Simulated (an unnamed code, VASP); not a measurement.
## Te2W in two plane-wave programs

Wanted: the spread between two codes on one cell, functional and k mesh. The cell is taken from a series of runs on this material, whose earlier steps may have relaxed, scaled, displaced or heated it; both programs get it as it stands.

Calculated with the unnamed code; plane waves, with VASP 6.6.1 beside it; LDA.

## Step 1: Set-up

The cell holds 3 atoms: 1 W and 2 Te. Its edges and angles: a = 3.551 Å, b = 3.449 Å, c = 30.424 Å, α = 90.0°, β = 90.0°, γ = 121.0°. Vacuum lies along c.

## Step 2: VASP: zone-centre phonons, LDA

Second derivatives magnify differences that forces hide, and they need a tight electronic threshold.

Lines of VASP's logs that name or quote its potential files are left out.

The input, INCAR:

```
SYSTEM = Te2W
PREC = Accurate
ENCUT = 600
EDIFF = 1E-08
NELM = 120
ISMEAR = 1
SIGMA = 0.2
LREAL = .FALSE.
ALGO = Normal
GGA = CA
NBANDS = 15
LASPH = .TRUE.
LORBIT = 11
LWAVE = .FALSE.
LCHARG = .FALSE.
ISIF = 2
LDIPOL = .TRUE.
IDIPOL = 3
DIPOL = 0.5 0.5 0.329
LVHAR = .TRUE.
IBRION = 8
GGA_COMPAT = .FALSE.
NELMDL = -8
KPAR = 2
```

The input, POSCAR:

```
Te2W
1.0
    3.5509612907      0.0000000000      0.0000000000
   -1.7754806453      2.9569448899      0.0000000000
    0.0000000000      0.0000000000     30.4240000000
W Te
1 2
Direct
    0.0000000000      0.0000000000      0.3286878780
    0.3377525019      0.6755050038      0.3885869598
    0.6622474981      0.3244949962      0.2687887962
```

The input, KPOINTS:

```
Automatic mesh
0
Gamma
15 15 1
0 0 0
```

PAW data sets: W and Te (LDA family, release 64).

Started as:

```console
mpirun -np 2 vasp_std
```

Numbers of over 12 decimals in the logs are rounded to 6 here.

The log of the run:

```text
[banner, memory and clock lines left out]
running    2 mpi-ranks, on    1 nodes
 distrk:  each k-point on    1 cores,    2 groups
 distr:  one band on    1 cores,    1 groups

 POSCAR found type information on POSCAR W Te
 POSCAR found :  2 types and       3 ions
 LDA part: xc-table for (Slater(with rela. corr.)+CA(PZ))
 , standard interpolation
 POSCAR, INCAR and KPOINTS ok, starting setup
 FFT: planning ... GRIDC
 FFT: planning ... GRID_SOFT
 FFT: planning ... GRID
 WAVECAR not read
 entering main loop
       N       E                     dE             d eps       ncg     rms          rms(c)
DAV:   1     0.124650934344E+03    0.12465E+03   -0.56614E+03  1920   0.919E+02
DAV:   2    -0.716473096573E+01   -0.13182E+03   -0.12444E+03  3379   0.143E+02
DAV:   3    -0.216466698393E+02   -0.14482E+02   -0.14255E+02  2676   0.579E+01
DAV:   4    -0.220679899381E+02   -0.42132E+00   -0.41959E+00  2498   0.132E+01
DAV:   5    -0.220815947390E+02   -0.13605E-01   -0.13603E-01  3142   0.225E+00
DAV:   6    -0.220817777537E+02   -0.18301E-03   -0.18301E-03  2666   0.221E-01
DAV:   7    -0.220817826153E+02   -0.48616E-05   -0.48614E-05  3144   0.338E-02
DAV:   8    -0.220817827096E+02   -0.94262E-07   -0.94286E-07  2685   0.363E-03    0.195E+01
DAV:   9    -0.215595701616E+02    0.52221E+00   -0.15456E+00  2409   0.701E+00    0.892E+00
DAV:  10    -0.214997025275E+02    0.59868E-01   -0.14867E+00  2417   0.720E+00    0.382E+00
DAV:  11    -0.213473050266E+02    0.15240E+00   -0.32890E-01  2312   0.394E+00    0.916E-01
DAV:  12    -0.213468013039E+02    0.50372E-03   -0.62786E-02  2529   0.144E+00    0.440E-01
DAV:  13    -0.213453285776E+02    0.14727E-02   -0.57286E-03  2487   0.517E-01    0.153E-01
DAV:  14    -0.213454668176E+02   -0.13824E-03   -0.58260E-04  2480   0.162E-01    0.145E-01
[...]
DAV:  24    -0.213464395234E+02   -0.39058E-05   -0.70580E-08  2214   0.774E-04    0.117E-03
DAV:  25    -0.213464407334E+02   -0.12100E-05   -0.56867E-08  2378   0.116E-03    0.131E-03
DAV:  26    -0.213464417536E+02   -0.10202E-05   -0.12854E-08  1945   0.506E-04    0.480E-04
DAV:  27    -0.213464421155E+02   -0.36190E-06   -0.22323E-09  1937   0.236E-04    0.284E-04
DAV:  28    -0.213464422336E+02   -0.11805E-06   -0.13845E-09  1877   0.280E-04    0.132E-04
DAV:  29    -0.213464423348E+02   -0.10118E-06   -0.15985E-09  1677   0.222E-04    0.115E-04
DAV:  30    -0.213464423598E+02   -0.25004E-07    0.52205E-10  1884   0.105E-04    0.130E-04
DAV:  31    -0.213464423664E+02   -0.66269E-08    0.80245E-10  1583   0.402E-05
   1 F= -.21346442E+02 E0= -.21346989E+02  d E =0.164033E-02
 Linear response reoptimize wavefunctions to high precision
DAV:   1    -0.213464423721E+02   -0.57352E-08    0.81957E-10  1639   0.343E-05
DAV:   2    -0.213464423721E+02    0.36380E-11    0.86831E-10  1730   0.147E-05
 Linear response DOF=           6
 Linear response progress:
  Degree of freedom:   1/  6
       N       E                     dE             d eps       ncg     rms          rms(c)
RMM:   1    -0.118944035298E+00   -0.11894E+00   -0.97411E-02  3176   0.172E+00
RMM:   2    -0.116880265194E+00    0.20638E-02   -0.25312E-03  2948   0.260E-01    0.105E-01
RMM:   3    -0.116671862619E+00    0.20840E-03   -0.15072E-04  3091   0.666E-02    0.590E-02
RMM:   4    -0.116682823008E+00   -0.10960E-04   -0.15466E-04  3048   0.713E-02    0.793E-03
RMM:   5    -0.116701411322E+00   -0.18588E-04   -0.26568E-06  3340   0.106E-02    0.293E-03
RMM:   6    -0.116706202243E+00   -0.47909E-05   -0.26331E-07  3372   0.253E-03    0.106E-03
RMM:   7    -0.116706417557E+00   -0.21531E-06   -0.37344E-08  3363   0.995E-04    0.379E-04
RMM:   8    -0.116705727091E+00    0.69047E-06   -0.55939E-09  3489   0.302E-04    0.143E-04
RMM:   9    -0.116705478085E+00    0.24901E-06   -0.29191E-10  3499   0.106E-04    0.474E-05
RMM:  10    -0.116705451453E+00    0.26632E-07    0.15872E-09  3547   0.359E-05    0.108E-05
RMM:  11    -0.116705471295E+00   -0.19843E-07    0.13876E-09  3582   0.105E-05    0.366E-06
RMM:  12    -0.116705485534E+00   -0.14239E-07   -0.47492E-10  3373   0.525E-06    0.204E-06
RMM:  13    -0.116705486163E+00   -0.62845E-09    0.13102E-10  2879   0.286E-06    0.499E-07
 first order change of Fermi-energy   0.89034E-03
 force on displaced ion       1 direction 1 :  -8.163   0.000   0.000
 Linear response progress:
  Degree of freedom:   2/  6
       N       E                     dE             d eps       ncg     rms          rms(c)
RMM:   1    -0.119353103448E+00   -0.11935E+00   -0.97471E-02  3168   0.173E+00
RMM:   2    -0.117318218553E+00    0.20349E-02   -0.25391E-03  2936   0.257E-01    0.105E-01
RMM:   3    -0.117042542812E+00    0.27568E-03   -0.17126E-04  3091   0.705E-02    0.599E-02
RMM:   4    -0.117003167435E+00    0.39375E-04   -0.18606E-04  3031   0.776E-02    0.831E-03
RMM:   5    -0.117027805283E+00   -0.24638E-04   -0.25799E-06  3327   0.105E-02    0.332E-03
RMM:   6    -0.117034640779E+00   -0.68355E-05   -0.36177E-07  3359   0.305E-03    0.132E-03
RMM:   7    -0.117035456982E+00   -0.81620E-06   -0.39384E-08  3379   0.116E-03    0.445E-04
RMM:   8    -0.117034169197E+00    0.12878E-05   -0.52701E-09  3500   0.336E-04    0.212E-04
RMM:   9    -0.117033496380E+00    0.67282E-06   -0.10119E-09  3409   0.152E-04    0.548E-05
[...]
RMM:  10    -0.147789224530E+00   -0.15361E-04   -0.66285E-07  3228   0.241E-03    0.659E-04
RMM:  11    -0.147800974610E+00   -0.11750E-04   -0.43348E-07  3422   0.194E-03    0.334E-04
RMM:  12    -0.147806278448E+00   -0.53038E-05   -0.56410E-07  3664   0.185E-03    0.236E-04
RMM:  13    -0.147806225334E+00    0.53114E-07   -0.88790E-08  3548   0.505E-04    0.126E-04
RMM:  14    -0.147804609064E+00    0.16163E-05    0.79720E-08  3599   0.780E-04    0.131E-04
[...]
RMM:  18    -0.147801672877E+00    0.36047E-06    0.15905E-08  3572   0.572E-05    0.522E-06
RMM:  19    -0.147801639457E+00    0.33420E-07    0.50267E-08  3494   0.186E-05    0.402E-06
RMM:  20    -0.147801672702E+00   -0.33245E-07    0.10002E-08  3347   0.135E-05    0.192E-06
RMM:  21    -0.147801715048E+00   -0.42347E-07    0.27412E-09  3106   0.509E-06    0.123E-06
RMM:  22    -0.147801818427E+00   -0.10338E-06    0.36169E-09  3032   0.459E-06    0.175E-06
RMM:  23    -0.147801839218E+00   -0.20791E-07    0.32319E-09  2614   0.300E-06    0.471E-07
RMM:  24    -0.147801864552E+00   -0.25334E-07    0.36381E-09  2740   0.295E-06    0.564E-07
RMM:  25    -0.147801866044E+00   -0.14915E-08    0.41768E-09  2062   0.199E-06    0.207E-07
 first order change of Fermi-energy   0.57732E-01
 force on displaced ion       1 direction 3 :  -0.000  -0.511 -15.460
 Linear response progress:
  Degree of freedom:   4/  6
       N       E                     dE             d eps       ncg     rms          rms(c)
RMM:   1    -0.389166494097E-01   -0.38917E-01    0.20471E-02  8098   0.105E+00
RMM:   2    -0.385016338780E-01    0.41502E-03   -0.14659E-03  5608   0.258E-01    0.724E-02
RMM:   3    -0.385080288508E-01   -0.63950E-05   -0.99429E-05  5624   0.590E-02    0.420E-02
RMM:   4    -0.385134531372E-01   -0.54243E-05   -0.21597E-05  5748   0.236E-02    0.137E-02
RMM:   5    -0.385135346758E-01   -0.81539E-07   -0.28407E-06  6052   0.702E-03    0.264E-03
RMM:   6    -0.385033874743E-01    0.10147E-04   -0.23476E-07  5833   0.342E-03    0.647E-04
RMM:   7    -0.385030828027E-01    0.30467E-06   -0.42248E-08  6177   0.662E-04    0.574E-04
RMM:   8    -0.385028527960E-01    0.23001E-06   -0.32032E-08  6124   0.237E-04    0.220E-04
RMM:   9    -0.385027234492E-01    0.12935E-06   -0.82672E-09  6288   0.766E-05    0.398E-05
RMM:  10    -0.385026871229E-01    0.36326E-07   -0.96760E-09  6357   0.241E-05    0.161E-05
RMM:  11    -0.385026691990E-01    0.17924E-07   -0.75966E-09  6230   0.995E-06    0.358E-06
RMM:  12    -0.385026645551E-01    0.46440E-08   -0.36794E-09  5839   0.438E-06    0.981E-07
 first order change of Fermi-energy  -0.47434E-03
 force on displaced ion       2 direction 1 :  -5.306   0.005  -0.001
 Linear response progress:
  Degree of freedom:   5/  6
       N       E                     dE             d eps       ncg     rms          rms(c)
RMM:   1    -0.379769150063E-01   -0.37977E-01    0.16762E-02  4531   0.104E+00
RMM:   2    -0.374751990908E-01    0.50172E-03   -0.14345E-03  3161   0.252E-01    0.697E-02
RMM:   3    -0.374768651174E-01   -0.16660E-05   -0.83871E-05  3181   0.565E-02    0.406E-02
RMM:   4    -0.374780712422E-01   -0.12061E-05   -0.15273E-05  3279   0.222E-02    0.145E-02
RMM:   5    -0.374782964430E-01   -0.22520E-06   -0.38448E-06  3306   0.105E-02    0.563E-03
RMM:   6    -0.374744808703E-01    0.38156E-05   -0.12255E-06  3286   0.503E-03    0.173E-03
RMM:   7    -0.374687338506E-01    0.57470E-05   -0.14324E-07  3421   0.180E-03    0.505E-04
RMM:   8    -0.374683305613E-01    0.40329E-06   -0.28236E-09  3552   0.363E-04    0.411E-04
RMM:   9    -0.374681744754E-01    0.15609E-06    0.47705E-11  3483   0.125E-04    0.896E-05
RMM:  10    -0.374680984699E-01    0.76006E-07    0.39222E-09  3443   0.518E-05    0.135E-05
RMM:  11    -0.374680736974E-01    0.24773E-07    0.22451E-09  3564   0.158E-05    0.910E-06
RMM:  12    -0.374680531417E-01    0.20556E-07   -0.45134E-09  3439   0.109E-05    0.242E-06
RMM:  13    -0.374680507116E-01    0.24301E-08   -0.77763E-09  3384   0.505E-06    0.200E-06
 first order change of Fermi-energy  -0.70310E-01
 force on displaced ion       2 direction 2 :  -0.000  -5.681  -0.248
 Linear response progress:
  Degree of freedom:   6/  6
       N       E                     dE             d eps       ncg     rms          rms(c)
RMM:   1    -0.127561977592E+00   -0.12756E+00   -0.72203E-02  5648   0.168E+00
RMM:   2    -0.881709434130E-01    0.39391E-01   -0.10616E-02  3287   0.645E-01    0.291E-01
RMM:   3    -0.831409961457E-01    0.50299E-02   -0.22600E-02  3602   0.496E-01    0.227E-01
RMM:   4    -0.811926185818E-01    0.19484E-02   -0.18054E-03  3130   0.176E-01    0.118E-01
RMM:   5    -0.812115440166E-01   -0.18925E-04   -0.25663E-04  3226   0.722E-02    0.470E-02
RMM:   6    -0.812948148590E-01   -0.83271E-04   -0.46864E-05  3333   0.307E-02    0.201E-02
RMM:   7    -0.813453805213E-01   -0.50566E-04   -0.89205E-06  3311   0.136E-02    0.114E-02
RMM:   8    -0.814216054509E-01   -0.76225E-04   -0.37724E-06  3341   0.816E-03    0.312E-03
RMM:   9    -0.814357892558E-01   -0.14184E-04   -0.46348E-07  3410   0.305E-03    0.171E-03
RMM:  10    -0.815090396207E-01   -0.73250E-04   -0.29670E-06  3361   0.555E-03    0.120E-03
RMM:  11    -0.815153760353E-01   -0.63364E-05    0.35425E-07  3415   0.131E-03    0.870E-04
RMM:  12    -0.815334015825E-01   -0.18026E-04    0.27175E-07  3443   0.195E-03    0.432E-04
RMM:  13    -0.815372733172E-01   -0.38717E-05    0.58820E-07  3591   0.788E-04    0.272E-04
RMM:  14    -0.815393448079E-01   -0.20715E-05   -0.10791E-06  3696   0.152E-03    0.149E-04
[...]
RMM:  19    -0.815348707863E-01    0.16554E-06   -0.11379E-07  3554   0.448E-05    0.248E-05
RMM:  20    -0.815348435531E-01    0.27233E-07   -0.80518E-08  3429   0.239E-05    0.753E-06
RMM:  21    -0.815348942018E-01   -0.50649E-07   -0.70312E-09  3417   0.113E-05    0.506E-06
RMM:  22    -0.815349487859E-01   -0.54584E-07   -0.11392E-08  3148   0.766E-06    0.146E-06
RMM:  23    -0.815350289346E-01   -0.80149E-07   -0.91838E-10  3063   0.518E-06    0.158E-06
RMM:  24    -0.815351303118E-01   -0.10138E-06    0.19715E-10  2974   0.434E-06    0.590E-07
RMM:  25    -0.815351669677E-01   -0.36656E-07    0.15489E-09  2715   0.379E-06    0.225E-07
RMM:  26    -0.815351766511E-01   -0.96834E-08    0.11837E-09  2334   0.295E-06    0.235E-07
 first order change of Fermi-energy  -0.17641E+00
 force on displaced ion       2 direction 3 :  -0.000  -0.247 -12.907
 Linear response finished
```

OUTCAR, selected parts (step 2):

```text
ion  position               nearest neighbor table
   1  0.000  0.000  0.329-   3 2.70   2 2.70   3 2.72   2 2.72   3 2.72   2 2.72
   2  0.338  0.676  0.389-   1 2.70   1 2.72   1 2.72
   3  0.662  0.324  0.269-   1 2.70   1 2.72   1 2.72

  LATTYP: Found a base centered orthorhombic cell.
 ALAT       =     3.5509612907
 B/A-ratio  =     1.6654334688
 C/A-ratio  =     8.5678207982

 Subroutine GETGRP returns: Found  4 space group operations
 (whereof  2 operations were pure point group operations)

The static configuration has the point symmetry C_1h.
 The point group associated with its full space group is C_2h.

 Found     64 irreducible k-points:

   k-points           NKPTS =     64   k-points in BZ     NKDIM =     64   number of bands    NBANDS=     15

   dimension x,y,z NGX =    28 NGY =   28 NGZ =  250
   dimension x,y,z NGXF=    56 NGYF=   56 NGZF=  500

   ENCUT  =  600.0 eV  44.10 Ry    6.64 a.u.   7.09  6.89 60.76*2*pi/ulx,y,z

   NELECT =      18.0000    total number of electrons

 k-points in reciprocal lattice and weights: Automatic mesh
   0.00000000  0.00000000  0.00000000       0.004
   0.06666667  0.00000000  0.00000000       0.018
   0.13333333  0.00000000  0.00000000       0.018
   0.20000000  0.00000000  0.00000000       0.018
   0.26666667  0.00000000  0.00000000       0.018
   0.33333333  0.00000000  0.00000000       0.018
   0.40000000  0.00000000  0.00000000       0.018
   0.46666667  0.00000000  0.00000000       0.018
   0.00000000  0.06666667  0.00000000       0.009
[...]
0.00000000  0.46666667  0.00000000       0.009
   0.06666667  0.46666667  0.00000000       0.009

 dipolmoment           0.000000      0.000000      0.000000 electrons x Angstroem

 average (electrostatic) potential at core
       1 -47.9937       2 -97.1279       3 -97.1279

  Total       -2.2988310      0.0699927     -0.0378380      0.0000000     -0.0091990     -0.0000000
  in kB      -11.5295446      0.3510408     -0.1897725      0.0000000     -0.0461365     -0.0000000
  external PRESSURE =      -3.7894254 kB  Pullay stress =       0.0000000 kB

  energy-cutoff  :      600.00
  volume of cell :      319.45
      direct lattice vectors                 reciprocal lattice vectors
     3.550961291  0.000000000  0.000000000     0.281613884  0.169093446  0.000000000
    -1.775480645  2.956944890  0.000000000     0.000000000  0.338186891  0.000000000
     0.000000000  0.000000000 30.424000000     0.000000000  0.000000000  0.032868788

 POSITION                                       TOTAL-FORCE (eV/Angst)
 -----------------------------------------------------------------------------------
      0.00000      0.00000     10.00000         0.000000      0.000000      0.000000
      0.00000      1.99743     11.82237        -0.000000     -0.002617     -0.008930
      1.77548      0.95951      8.17763         0.000000      0.002617      0.008930
 -----------------------------------------------------------------------------------
    total drift:                                0.000000     -0.000001      0.000008

 Eigenvectors and eigenvalues of the dynamical matrix
 ----------------------------------------------------

   1 f  =    6.727217 THz    42.268348 2PiTHz  224.395789 cm-1    27.821520 meV
             X         Y         Z           dx          dy          dz
      0.000000  0.000000 10.000000    -0.000000   -0.036298   -0.679335
      0.000000  1.997431 11.822370     0.000000    0.021655    0.517807
      1.775481  0.959514  8.177630     0.000000    0.021655    0.517807

   2 f  =    5.045946 THz    31.704613 2PiTHz  168.314639 cm-1    20.868346 meV
             X         Y         Z           dx          dy          dz
      0.000000  0.000000 10.000000     0.000000   -0.000000   -0.000000
      0.000000  1.997431 11.822370     0.000000    0.026481    0.706611
      1.775481  0.959514  8.177630    -0.000000   -0.026481   -0.706611

   3 f  =    4.594435 THz    28.867685 2PiTHz  153.253848 cm-1    19.001047 meV
             X         Y         Z           dx          dy          dz
      0.000000  0.000000 10.000000     0.000000    0.761546   -0.027455
      0.000000  1.997431 11.822370    -0.000000   -0.457028    0.027795
      1.775481  0.959514  8.177630    -0.000000   -0.457028    0.027795

   4 f  =    4.321542 THz    27.153048 2PiTHz  144.151116 cm-1    17.872453 meV
             X         Y         Z           dx          dy          dz
      0.000000  0.000000 10.000000     0.762287   -0.000000    0.000000
      0.000000  1.997431 11.822370    -0.457668    0.000000   -0.000000
      1.775481  0.959514  8.177630    -0.457668    0.000000   -0.000000

   5 f  =    3.589672 THz    22.554573 2PiTHz  119.738565 cm-1    14.845683 meV
             X         Y         Z           dx          dy          dz
      0.000000  0.000000 10.000000    -0.000000    0.000000   -0.000000
      0.000000  1.997431 11.822370    -0.000000   -0.706611    0.026481
      1.775481  0.959514  8.177630     0.000000    0.706611   -0.026481

   6 f  =    3.535737 THz    22.215688 2PiTHz  117.939477 cm-1    14.622625 meV
             X         Y         Z           dx          dy          dz
      0.000000  0.000000 10.000000    -0.000000    0.000000   -0.000000
      0.000000  1.997431 11.822370    -0.707107    0.000000   -0.000000
      1.775481  0.959514  8.177630     0.707107   -0.000000    0.000000

   7 f/i=    0.000220 THz     0.001381 2PiTHz    0.007331 cm-1     0.000909 meV
             X         Y         Z           dx          dy          dz
      0.000000  0.000000 10.000000     0.000000    0.647068    0.000751
      0.000000  1.997431 11.822370     0.000000    0.539120    0.000626
      1.775481  0.959514  8.177630     0.000000    0.539120    0.000626

   8 f/i=    0.000762 THz     0.004790 2PiTHz    0.025431 cm-1     0.003153 meV
             X         Y         Z           dx          dy          dz
      0.000000  0.000000 10.000000     0.647240   -0.000000   -0.000000
      0.000000  1.997431 11.822370     0.539018   -0.000000   -0.000000
      1.775481  0.959514  8.177630     0.539018   -0.000000   -0.000000

   9 f/i=    0.806226 THz     5.065670 2PiTHz   26.892817 cm-1     3.334283 meV
             X         Y         Z           dx          dy          dz
      0.000000  0.000000 10.000000     0.000000    0.005777   -0.733314
      0.000000  1.997431 11.822370     0.000000   -0.002398   -0.480732
      1.775481  0.959514  8.177630     0.000000   -0.002398   -0.480732

 ELASTIC MODULI CONTR FROM IONIC RELAXATION (kBar)
 Direction    XX          YY          ZZ          XY          YZ          ZX
 --------------------------------------------------------------------------------
 XX        -142.7499    -79.1012   -224.3021     -0.0000     72.4867      0.0000
 YY         -79.1012   -131.1115   -211.0026     -0.0000    -83.3850     -0.0000
 ZZ        -224.3021   -211.0026   -438.5914     -0.0000     -8.8491     -0.0000
 XY          -0.0000     -0.0000     -0.0000    -26.1824     -0.0000     69.1618
 YZ          72.4867    -83.3850     -8.8491     -0.0000   -211.7057     -0.0000
 ZX           0.0000     -0.0000     -0.0000     69.1618     -0.0000   -182.6931
 --------------------------------------------------------------------------------

 vacuum level on the upper side and lower side of the slab         2.829         2.829
```

This run has no spin polarisation, so a moment on W, if there is one, isn't seen. Energies printed during the response cycles are not total energies of the cell. The data set W keeps the semicore shell frozen, which is cheaper and a little less accurate.

## Rerun: the dipole correction in a response run

The input of VASP's phonon run in step 2 combines linear response (IBRION = 8) with the dipole correction (LDIPOL). VASP doesn't warn of that, but in this version the combination can spoil the modes that move atoms along the normal. The modes show it: a free slab can be moved in any direction at no cost, so three of them must be zero, yet only two lie within 10 cm⁻¹ of zero.

The rerun leaves the dipole correction out. Changes to INCAR:

```diff
-LDIPOL = .TRUE.
-IDIPOL = 3
-DIPOL = 0.5 0.5 0.329
-LVHAR = .TRUE.
-KPAR = 2
+KPAR = 8
```

KPAR shares the k points among the ranks. Before and after:

| run | LDIPOL |
| --- | --- |
| first run | on |
| rerun | off |
| finite displacements | on |

The modes in cm⁻¹, with imaginary ones negative and each column sorted, so that a row need not be the same vibration throughout:

| no. | first run | rerun | finite displacements |
| --- | --- | --- | --- |
| 1 | -26.9 | 0.0 | 0.0 |
| 2 | 0.0 | 0.0 | 0.0 |
| 3 | 0.0 | 0.0 | 0.0 |
| 4 | 117.9 | 117.9 | 117.9 |
| 5 | 119.7 | 119.7 | 119.7 |
| 6 | 144.2 | 144.2 | 144.2 |
| 7 | 153.3 | 153.2 | 153.2 |
| 8 | 168.3 | 168.3 | 168.3 |
| 9 | 224.4 | 218.1 | 218.0 |

Finite displacements (IBRION = 6) are an independent check, and do work with the dipole correction. Row by row, the rerun and that check differ by at most 0.1 cm⁻¹. The first run was on 2 MPI ranks of Intel Xeon Platinum 8488C (Sapphire Rapids), shared host. The new runs used another build of VASP 6.6.1, on 8 MPI ranks of AMD EPYC (Zen 3) in a virtual machine, shared host.

Row by row, the first run and the rerun differ most at no. 1 (-26.9 against 0.0 cm⁻¹) and no. 9 (224.4 against 218.1 cm⁻¹). The new values replace the first ones. The other numbers above are still those of the first settings.

(Continued in part 2 of 2.)

[Lines on the potential files, build, host, timing and source positions are cut from VASP's logs without a mark.]

[Logs are printed without paths, hosts, clocks, repeated set-up lines and the standing remarks that a program may print on its own settings, such as how far it seeks lower states.]

[Hosts, paths, dates, database ids (printed as entryN), source tags and the programs' standing remarks are cut or masked in the printed files.]

[VASP runs that did not converge can be left out without a line of their own.]
